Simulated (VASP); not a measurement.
# ZrS2: quasiparticle gap under strain, part 4 of 5

Wanted: the deformation potential of the gap of ZrS2, from G0W0. The cell is of the CdI2 type, one of the forms listed for this formula. The start is a cell from a database of measured crystal structures.

VASP 6.6.1, plane waves and PAW; the level of theory is named at each step.

So far, quasiparticle gap on the mesh (eV): step 5 (G0W0) 1.80. Also gap on the k-mesh (eV): step 4 (empty bands) 0.776; step 6 (ground state of a strained cell, scale 0.94) 0.707.

### 8. G0W0, scale 0.94

This step: G0W0 on PBE; plane waves and PAW (Zr_sv_GW, S_GW) (VASP 6.6.1).

G0W0 on the strained cell, with unchanged settings.

File INCAR:

```
SYSTEM = ZrS2
PREC = Accurate
ENCUT = 370
ISMEAR = 0
SIGMA = 0.01
LREAL = .FALSE.
GGA = PE
NBANDS = 280
LASPH = .TRUE.
ALGO = EVGW0
NELMGW = 1
ENCUTGW = 150
NOMEGA = 48
PRECFOCK = Fast
NBANDSGW = 24
LWAVE = .FALSE.
LCHARG = .FALSE.
```

File POSCAR:

```
ZrS2
1.0
    3.5558966348      0.0000000000      0.0000000000
   -1.7779483174      3.0794968189      0.0000000000
    0.0000000000      0.0000000000      5.7305787360
Zr S
1 2
Direct
    0.0000000000      0.0000000000      0.0000000000
    0.6666666667      0.3333333333      0.7494213467
    0.3333333333      0.6666666667      0.2505786533
```

File KPOINTS:

```
Automatic mesh
0
Gamma
6 6 4
0 0 0
```

PAW data sets: Zr_sv_GW and S_GW (PBE family, release 64).

Launch:

```console
mpirun -np 8 vasp_std
```

What it wrote:

```text
[banner, memory and clock lines left out]
running    8 mpi-ranks, on    1 nodes
[...]
[... a notice as in an earlier step ...]

 [... a notice as in an earlier step ...]

 LDA part: xc-table for (Slater+PW92), standard interpolation
 found WAVECAR, reading the header
 POSCAR, INCAR and KPOINTS ok, starting setup
[...]
reading WAVECAR
 the WAVECAR file was read successfully
 initial charge from wavefunction
 available memory per node:     95.09 GB, setting MAXMEM to     97376

 The Fermi energy was updated, please check that it is located mid-gap
 values below the HOMO (VB) or above the LUMO (CB) will cause erroneous energies
 E-fermi :   5.8947

 calculate exact exchange contribution
 the WAVEDER file was read successfully
 [... a notice as in an earlier step ...]

energies w=
    0.000    0.000    0.734    0.000    1.465    0.000    2.190    0.000
    2.907    0.000    3.613    0.000    4.307    0.000    4.989    0.000
    5.658    0.000    6.315    0.000    6.960    0.000    7.594    0.000
[...]
total number of BLAS operations      23320.59 Gflops
NQ=  20    0.3333   -0.0000    0.5000,
|.........|.........|.........|.........|.........|.........|.........|.........
[... 15 lines left out ...]
|.........|.........|.........|.........|.........|.........|.........|.........
 performed      53506000 updates of chi_q(r,r)
 total number of BLAS operations      29459.13 Gflops
 resolving degeneracies of screened two electron integrals

 calculate QP shifts <psi_nk| G(iteration)W_0 |psi_nk>: iteration 1
 entering main loop
```

It took 18 min on 8 MPI ranks of AMD EPYC 7R43, shared host; peak memory 3.1 GiB; 2.1 h of CPU time.

Parts of OUTCAR (step 8):

```text
 QP shifts <psi_nk| G(iteration)W_0 |psi_nk>: iteration 1
 for sc-GW calculations column KS-energies equals QP-energies in previous step
 and V_xc(KS)=  KS-energies - (<T + V_ion + V_H > + <T+V_H+V_ion>^1  + <V_x>^1)
 k-point   1 :       0.0000    0.0000    0.0000
  band No.  KS-energies  QP-energies   sigma(KS)   V_xc(KS)     V^pw_x(r,r')   Z            occupation Imag(sigma)
    ...
      9       2.5346       1.9623     -14.5605     -13.7809     -16.8691       0.7341       2.0000       0.3642
     10       5.4656       4.8802     -14.6445     -13.8670     -15.9956       0.7529       2.0000       0.1934
     11       5.4656       4.8802     -14.6445     -13.8670     -15.9956       0.7529       2.0000       0.1934
     12       5.5414       4.9503     -14.4161     -13.6271     -15.7992       0.7492       2.0000       0.2010
     13       7.1010       7.6506     -13.3172     -14.0426      -8.5656       0.7577       0.0000      -0.2596
     14       7.1010       7.6506     -13.3172     -14.0426      -8.5656       0.7577       0.0000      -0.2596
     15       7.8243       8.3327     -12.8808     -13.5601      -7.9656       0.7484       0.0000      -0.3098
     16      10.6009      11.1968     -13.6167     -14.4058      -8.9865       0.7550       0.0000      -0.3078
    ...

[... 2 parts as in an earlier step ...]

[... 1 further part left out ...]
[key lines of the parts left out:]
E-fermi :   5.8947
```

The gap is now 1.681 eV, -116 meV against the unstrained cell. Spin-orbit coupling is left out. VASP warns that the automatic setting of its frequency mesh failed and advises more k points, so the value is in doubt.

### 9. Ground state of a strained cell, scale 0.97

This step: PBE; plane waves and PAW (Zr_sv_GW, S_GW) (VASP 6.6.1).

The volume is scaled by 0.97, at the same cutoff, mesh and band count, and the chain is run again.

File INCAR:

```
SYSTEM = ZrS2
PREC = Accurate
ENCUT = 370
EDIFF = 1E-08
NELM = 100
ISMEAR = 0
SIGMA = 0.01
LREAL = .FALSE.
ALGO = Normal
GGA = PE
NBANDS = 18
LASPH = .TRUE.
LORBIT = 11
LWAVE = .TRUE.
LCHARG = .FALSE.
KPAR = 8
```

File POSCAR:

```
ZrS2
1.0
    3.5933298766      0.0000000000      0.0000000000
   -1.7966649383      3.1119149572      0.0000000000
    0.0000000000      0.0000000000      5.7909050506
Zr S
1 2
Direct
    0.0000000000      0.0000000000      0.0000000000
    0.6666666667      0.3333333333      0.7494213467
    0.3333333333      0.6666666667      0.2505786533
```

KPOINTS is that of step 8.

Launch:

```console
mpirun -np 8 vasp_std
```

What it wrote:

```text
[... set-up lines as in an earlier step ...]
 entering main loop
       N       E                     dE             d eps       ncg     rms          rms(c)
DAV:   1     0.138683126614E+03    0.13868E+03   -0.96394E+03   864   0.946E+02
DAV:   2    -0.149617927692E+02   -0.15364E+03   -0.15017E+03  1320   0.284E+02
DAV:   3    -0.260116038905E+02   -0.11050E+02   -0.11022E+02  1168   0.753E+01
DAV:   4    -0.263402808674E+02   -0.32868E+00   -0.32857E+00  1466   0.143E+01
[...]
DAV:  15    -0.230602631174E+02   -0.46565E-07   -0.33704E-07  1168   0.418E-03    0.293E-04
DAV:  16    -0.230602631376E+02   -0.20166E-07   -0.25086E-08  1068   0.117E-03    0.726E-05
DAV:  17    -0.230602631341E+02    0.34784E-08   -0.23890E-09   632   0.344E-04
   1 F= -.23060263E+02 E0= -.23060263E+02  d E =-.239558-101
 writing wavefunctions
```

Wall time 9.2 s (8 MPI ranks); peak memory 1.2 GiB; 66 s of CPU time.

Parts of OUTCAR (step 9):

```text
  Total        2.5879899      2.5879898      1.9824611     -0.0000000      0.0000000      0.0000000
  in kB       64.0327124     64.0327124     49.0505632     -0.0000000      0.0000000      0.0000000
  external PRESSURE =      59.0386626 kB  Pullay stress =       0.0000000 kB

 POSITION                                       TOTAL-FORCE (eV/Angst)
 -----------------------------------------------------------------------------------
      0.00000      0.00000      0.00000         0.000000      0.000000      0.000000
      1.79666      1.03730      4.33983        -0.000000      0.000000     -0.365419
     -0.00000      2.07461      1.45108         0.000000      0.000000      0.365419
 -----------------------------------------------------------------------------------
    total drift:                                0.000000     -0.000000     -0.000000

  FREE ENERGIE OF THE ION-ELECTRON SYSTEM (eV)
  ---------------------------------------------------
  free  energy   TOTEN  =       -23.0602631341 eV

  energy  without entropy=      -23.0602631341  energy(sigma->0) =      -23.06026313

[... 1 part as in an earlier step ...]

[... 2 further parts left out ...]
[key lines of the parts left out:]
E-fermi :   5.3518
```

The run ends at a pressure of 5.90 GPa, with forces up to 0.37 eV/Å.

### 10. Empty bands, scale 0.97

The empty bands are made again, for the run that follows.

File INCAR:

```
SYSTEM = ZrS2
PREC = Accurate
ENCUT = 370
ISMEAR = 0
SIGMA = 0.01
LREAL = .FALSE.
GGA = PE
NBANDS = 280
LASPH = .TRUE.
ALGO = Exact
NELM = 1
LWAVE = .TRUE.
LCHARG = .FALSE.
LOPTICS = .TRUE.
NEDOS = 1000
CSHIFT = 0.1
```

POSCAR is that of step 9.

KPOINTS is that of step 9.

Launch:

```console
mpirun -np 8 vasp_std
```

What it wrote:

```text
[... set-up lines as in an earlier step ...]
 entering main loop
       N       E                     dE             d eps       ncg     rms          rms(c)
DIA:   1    -0.230602631356E+02   -0.23060E+02    0.00000E+00     0   0.000E+00
   1 F= -.23060263E+02 E0= -.23060263E+02  d E =-.125324E-43
 writing wavefunctions
 optical routines
 imaginary and real dielectric function
 recalculating local potential from charge density
 direction            1
 direction            2
 direction            3
```

Wall time 21 s (8 MPI ranks); peak memory 1.5 GiB.

From OUTCAR (step 10):

```text
  Total        2.5879342      2.5879342      1.9816072     -0.0000000      0.0000000     -0.0000000
  in kB       64.0313352     64.0313352     49.0294355     -0.0000000      0.0000000     -0.0000000
  external PRESSURE =      59.0307020 kB  Pullay stress =       0.0000000 kB

 POSITION                                       TOTAL-FORCE (eV/Angst)
 -----------------------------------------------------------------------------------
      0.00000      0.00000      0.00000        -0.000000      0.000000      0.000000
      1.79666      1.03730      4.33983         0.000000     -0.000000     -0.365485
     -0.00000      2.07461      1.45108        -0.000000      0.000000      0.365485
 -----------------------------------------------------------------------------------
    total drift:                                0.000000     -0.000000     -0.000000

  FREE ENERGIE OF THE ION-ELECTRON SYSTEM (eV)
  ---------------------------------------------------
  free  energy   TOTEN  =       -23.0602631356 eV

  energy  without entropy=      -23.0602631356  energy(sigma->0) =      -23.06026314

[... 2 parts as in an earlier step ...]

[... 1 further part left out ...]
[key lines of the parts left out:]
E-fermi :   5.2975
```

### 11. G0W0, scale 0.97

This step: G0W0 on PBE; plane waves and PAW (Zr_sv_GW, S_GW) (VASP 6.6.1).

File INCAR:

```
SYSTEM = ZrS2
PREC = Accurate
ENCUT = 370
ISMEAR = 0
SIGMA = 0.01
LREAL = .FALSE.
GGA = PE
NBANDS = 280
LASPH = .TRUE.
ALGO = EVGW0
NELMGW = 1
ENCUTGW = 150
NOMEGA = 48
PRECFOCK = Fast
NBANDSGW = 24
LWAVE = .FALSE.
LCHARG = .FALSE.
```

POSCAR is that of step 10.

KPOINTS is that of step 10.

Launch:

```console
mpirun -np 8 vasp_std
```

What it wrote:

```text
[banner, memory and clock lines left out]
running    8 mpi-ranks, on    1 nodes
[...]
[... a notice as in an earlier step ...]

 [... a notice as in an earlier step ...]

 LDA part: xc-table for (Slater+PW92), standard interpolation
 found WAVECAR, reading the header
 POSCAR, INCAR and KPOINTS ok, starting setup
[...]
reading WAVECAR
 the WAVECAR file was read successfully
 initial charge from wavefunction
 available memory per node:     92.86 GB, setting MAXMEM to     95085

 The Fermi energy was updated, please check that it is located mid-gap
 values below the HOMO (VB) or above the LUMO (CB) will cause erroneous energies
 E-fermi :   5.5742

 calculate exact exchange contribution
 the WAVEDER file was read successfully
 [... a notice as in an earlier step ...]

energies w=
    0.000    0.000    0.736    0.000    1.468    0.000    2.195    0.000
    2.913    0.000    3.621    0.000    4.317    0.000    5.000    0.000
    5.671    0.000    6.329    0.000    6.975    0.000    7.610    0.000
[...]
total number of BLAS operations      25097.98 Gflops
NQ=  20    0.3333    0.0000    0.5000,
|.........|.........|.........|.........|.........|.........|.........|.........
[... 5 lines left out ...]
 total number of BLAS operations      27577.76 Gflops
NQ=  22    0.1667    0.1667    0.5000,
|.........|.........|.........|.........|.........|.........|.........|.........
[... 3 lines left out ...]
|.........|.........|.........|.........|.........|.........|.........|.........
 performed      51989000 updates of chi_q(r,r)
 total number of BLAS operations      30698.51 Gflops
NQ=  24    0.3333    0.3333    0.5000,
|.........|.........|.........|.........|.........|.........|.........|.........
 performed      53506000 updates of chi_q(r,r)
 total number of BLAS operations      31506.63 Gflops
 resolving degeneracies of screened two electron integrals

 calculate QP shifts <psi_nk| G(iteration)W_0 |psi_nk>: iteration 1
 entering main loop
```

Wall time 18 min (8 MPI ranks); peak memory 3.2 GiB; 2.4 h of CPU time.

From OUTCAR (step 11):

```text
 QP shifts <psi_nk| G(iteration)W_0 |psi_nk>: iteration 1
 for sc-GW calculations column KS-energies equals QP-energies in previous step
 and V_xc(KS)=  KS-energies - (<T + V_ion + V_H > + <T+V_H+V_ion>^1  + <V_x>^1)
 k-point   1 :       0.0000    0.0000    0.0000
  band No.  KS-energies  QP-energies   sigma(KS)   V_xc(KS)     V^pw_x(r,r')   Z            occupation Imag(sigma)
    ...
      9       2.2991       1.7202     -14.4848     -13.6945     -16.7549       0.7325       2.0000       0.3646
     10       5.1117       4.5179     -14.5826     -13.7921     -15.9440       0.7511       2.0000       0.1968
     11       5.1117       4.5179     -14.5826     -13.7921     -15.9440       0.7511       2.0000       0.1968
     12       5.2022       4.6047     -14.3713     -13.5712     -15.7647       0.7468       2.0000       0.2046
     13       6.7551       7.3167     -13.2422     -13.9862      -8.4693       0.7549       0.0000      -0.2681
     14       6.7551       7.3167     -13.2422     -13.9862      -8.4693       0.7549       0.0000      -0.2681
     15       7.4521       7.9731     -12.8410     -13.5400      -7.9196       0.7453       0.0000      -0.3174
     16      10.1372      10.7436     -13.6094     -14.4150      -9.0078       0.7527       0.0000      -0.3120
    ...

[... 2 parts as in an earlier step ...]

[... 1 further part left out ...]
[key lines of the parts left out:]
E-fermi :   5.5742
```

The gap is now 1.742 eV, -54 meV against the unstrained cell. Spin-orbit coupling is left out. VASP warns that the automatic setting of its frequency mesh failed and advises more k points, so the value is in doubt.

### 12. Ground state of a strained cell, scale 1.03

This step: PBE; plane waves and PAW (Zr_sv_GW, S_GW) (VASP 6.6.1).

The volume is scaled by 1.03, at the same cutoff, mesh and band count, and the chain is run again.

File INCAR:

```
SYSTEM = ZrS2
PREC = Accurate
ENCUT = 370
EDIFF = 1E-08
NELM = 100
ISMEAR = 0
SIGMA = 0.01
LREAL = .FALSE.
ALGO = Normal
GGA = PE
NBANDS = 18
LASPH = .TRUE.
LORBIT = 11
LWAVE = .TRUE.
LCHARG = .FALSE.
KPAR = 8
```

File POSCAR:

```
ZrS2
1.0
    3.6659419627      0.0000000000      0.0000000000
   -1.8329709814      3.1747988684      0.0000000000
    0.0000000000      0.0000000000      5.9079245592
Zr S
1 2
Direct
    0.0000000000      0.0000000000      0.0000000000
    0.6666666667      0.3333333333      0.7494213467
    0.3333333333      0.6666666667      0.2505786533
```

KPOINTS is that of step 11.

Launch:

```console
mpirun -np 8 vasp_std
```

What it wrote:

```text
[... set-up lines as in an earlier step ...]
 entering main loop
       N       E                     dE             d eps       ncg     rms          rms(c)
DAV:   1     0.141254616270E+03    0.14125E+03   -0.97690E+03   864   0.943E+02
DAV:   2    -0.142235026938E+02   -0.15548E+03   -0.15148E+03  1264   0.279E+02
DAV:   3    -0.263720982225E+02   -0.12149E+02   -0.12112E+02  1206   0.773E+01
DAV:   4    -0.267389535136E+02   -0.36686E+00   -0.36665E+00  1446   0.152E+01
[...]
DAV:  15    -0.231293659560E+02   -0.39303E-07   -0.41967E-07  1174   0.458E-03    0.217E-04
DAV:  16    -0.231293659843E+02   -0.28320E-07   -0.28703E-08  1162   0.122E-03    0.545E-05
DAV:  17    -0.231293659872E+02   -0.28322E-08   -0.38739E-09   578   0.401E-04
   1 F= -.23129366E+02 E0= -.23129366E+02  d E =-.426834E-25
 writing wavefunctions
```

It took 10 s on 8 MPI ranks; peak memory 1.2 GiB.

From OUTCAR (step 12):

```text
  Total       -0.0355931     -0.0355931     -0.2877131      0.0000000     -0.0000000      0.0000000
  in kB       -0.8293536     -0.8293536     -6.7039916      0.0000000     -0.0000000      0.0000000
  external PRESSURE =      -2.7875663 kB  Pullay stress =       0.0000000 kB

 POSITION                                       TOTAL-FORCE (eV/Angst)
 -----------------------------------------------------------------------------------
      0.00000      0.00000      0.00000         0.000000      0.000000      0.000000
      1.83297      1.05827      4.42752        -0.000000      0.000000      0.340607
     -0.00000      2.11653      1.48040         0.000000     -0.000000     -0.340607
 -----------------------------------------------------------------------------------
    total drift:                                0.000000     -0.000000     -0.000000

  FREE ENERGIE OF THE ION-ELECTRON SYSTEM (eV)
  ---------------------------------------------------
  free  energy   TOTEN  =       -23.1293659872 eV

  energy  without entropy=      -23.1293659872  energy(sigma->0) =      -23.12936599

[... 1 part as in an earlier step ...]

[... 2 further parts left out ...]
[key lines of the parts left out:]
E-fermi :   4.6482
```

The run ends at a pressure of -0.28 GPa, with forces up to 0.34 eV/Å.

### 13. Empty bands, scale 1.03

The empty bands are made again, for the run that follows.

File INCAR:

```
SYSTEM = ZrS2
PREC = Accurate
ENCUT = 370
ISMEAR = 0
SIGMA = 0.01
LREAL = .FALSE.
GGA = PE
NBANDS = 280
LASPH = .TRUE.
ALGO = Exact
NELM = 1
LWAVE = .TRUE.
LCHARG = .FALSE.
LOPTICS = .TRUE.
NEDOS = 1000
CSHIFT = 0.1
```

POSCAR is that of step 12.

KPOINTS is that of step 12.

Launch:

```console
mpirun -np 8 vasp_std
```

What it wrote:

```text
[... set-up lines as in an earlier step ...]
 entering main loop
       N       E                     dE             d eps       ncg     rms          rms(c)
DIA:   1    -0.231293659837E+02   -0.23129E+02    0.00000E+00     0   0.000E+00
   1 F= -.23129366E+02 E0= -.23129366E+02  d E =-.100682-122
 writing wavefunctions
 optical routines
 imaginary and real dielectric function
 recalculating local potential from charge density
 direction            1
 direction            2
 direction            3
```

It took 24 s on 8 MPI ranks; peak memory 1.6 GiB; 3 min of CPU time.

From OUTCAR (step 13):

```text
  Total       -0.0355767     -0.0355767     -0.2887138      0.0000000     -0.0000000     -0.0000000
  in kB       -0.8289703     -0.8289703     -6.7273101      0.0000000     -0.0000000     -0.0000000
  external PRESSURE =      -2.7950836 kB  Pullay stress =       0.0000000 kB

 POSITION                                       TOTAL-FORCE (eV/Angst)
 -----------------------------------------------------------------------------------
      0.00000      0.00000      0.00000         0.000000      0.000000      0.000000
      1.83297      1.05827      4.42752        -0.000000      0.000000      0.340528
     -0.00000      2.11653      1.48040         0.000000     -0.000000     -0.340528
 -----------------------------------------------------------------------------------
    total drift:                                0.000000     -0.000000     -0.000000

  FREE ENERGIE OF THE ION-ELECTRON SYSTEM (eV)
  ---------------------------------------------------
  free  energy   TOTEN  =       -23.1293659837 eV

  energy  without entropy=      -23.1293659837  energy(sigma->0) =      -23.12936598

[... 2 parts as in an earlier step ...]

[... 1 further part left out ...]
[key lines of the parts left out:]
E-fermi :   4.7440
```

### Rerun on a finer frequency grid

The main run discussed here is shown in an earlier part, not in this one.

One thing was left open. The log of the run of G0W0 on PBE for ZrS2 with 280 bands and a gap of 1.796 eV says:

```text
|     Automatic setting of frequency mesh for GW failed. Frequency mesh       |
|     properly not suitable for determining QP energies. Consider             |
|     increasing number of kpoints.                                           |
```

With NOMEGA = 48 and the range left to VASP, the grid reaches 310 eV, and near 10 eV its points lie 0.61 eV apart. Its first step, 0.74 eV, is too large beside a starting gap of 0.78 eV. The warning suggests more k points, but the grid itself can be refined on the same mesh. Unless CSHIFT is set, fewer frequencies also mean a wider broadening of the response, and a wide broadening shifts the quasiparticle levels.

The cure is more frequencies, with the end of the grid's dense part (OMEGAMAX) set by hand. CSHIFT is fixed as well, or the broadening would change with every grid. After a fresh ground state and empty bands, the GW step runs with these changes:

```diff
-NOMEGA = 48
+NOMEGA = 384
+MAXMEM = 1400
+OMEGAMAX = 30
+CSHIFT = 0.2
```

MAXMEM only caps each rank's memory. The series that tests it:

| run | NOMEGA | OMEGAMAX (eV) | CSHIFT (eV) | spacing near 10 eV (eV) | grid warning | gap (eV) | wall time |
| --- | --- | --- | --- | --- | --- | --- | --- |
| first run | 48 | default | default | 0.61 | yes | 1.796 | 16 min |
| the same again | 48 | default | default | 0.61 | yes | 1.796 | 9.3 min |
| test | 192 | 30 | 0.4 | 0.30 | no | 1.659 | 9.8 min |
| test | 192 | 30 | 0.2 | 0.30 | no | 1.633 | 10 min |
| rerun | 384 | 30 | 0.2 | 0.15 | no | 1.635 | 12 min |

Doubling the grid from 192 to 384 points moves the gap by 2 meV, and the warning is gone. Halving the broadening from 0.4 to 0.2 eV moves it by 27 meV. The rerun is thus converged in the frequency integration to about 0.03 eV. Differences are taken before rounding. The first run was on 8 MPI ranks of AMD EPYC 7R43 (Zen 3), shared host. The new runs used another build of VASP 6.6.1, on 14 MPI ranks of AMD EPYC (Zen 4) in a virtual machine, shared host.

Each of these GW runs was repeated in this way:

| run | first gap (eV) | rerun (eV) | change (eV) | direct gap (eV) | NOMEGA | last doubling (eV) | wall time, on various hosts |
| --- | --- | --- | --- | --- | --- | --- | --- |
| G0W0 on PBE, first cell vector 3.630 Å, third cell vector 5.850 Å | 1.796 | 1.635 | -0.162 | 2.659 → 2.483 | 48 → 384 | +0.002 | 16 min (8 ranks) → 12 min (14 ranks) |
| G0W0 on PBE, first cell vector 3.556 Å, third cell vector 5.731 Å (step 8) | 1.681 | 1.528 | -0.153 | 2.541 → 2.376 | 48 → 384 | +0.001 | 18 min (8 ranks) → 22 min (14 ranks) |
| G0W0 on PBE, first cell vector 3.593 Å, third cell vector 5.791 Å (step 11) | 1.742 | 1.585 | -0.157 | 2.605 → 2.435 | 48 → 384 | +0.002 | 18 min (8 ranks) → 12 min (14 ranks) |

The coarse grids put every gap too high, by 0.15 to 0.16 eV. The reruns' values replace them. Differences between these gaps change by up to 0.009 eV. Any other number above that rests on the quasiparticle levels is still that of the coarse grid. Convergence in the bands, the response cutoff and the k mesh is a separate matter, which this test doesn't settle.

(Continued in part 5 of 5.)

[Lines on the potential files, build, host, timing and source positions are cut from VASP's logs without a mark.]

[Logs are printed without paths, hosts, clocks, repeated set-up lines and the standing remarks that a program may print on its own settings, such as how far it seeks lower states.]

[Hosts, paths, dates, database ids (printed as entryN), source tags and the programs' standing remarks are cut or masked in the printed files.]

[Pressures printed for these runs are not shown converged in the cutoff: they can be off by several GPa and have the wrong sign.]

[In band tables of VASP the shares of atoms and orbitals are scaled to a sum of 1 inside the atoms' spheres.]
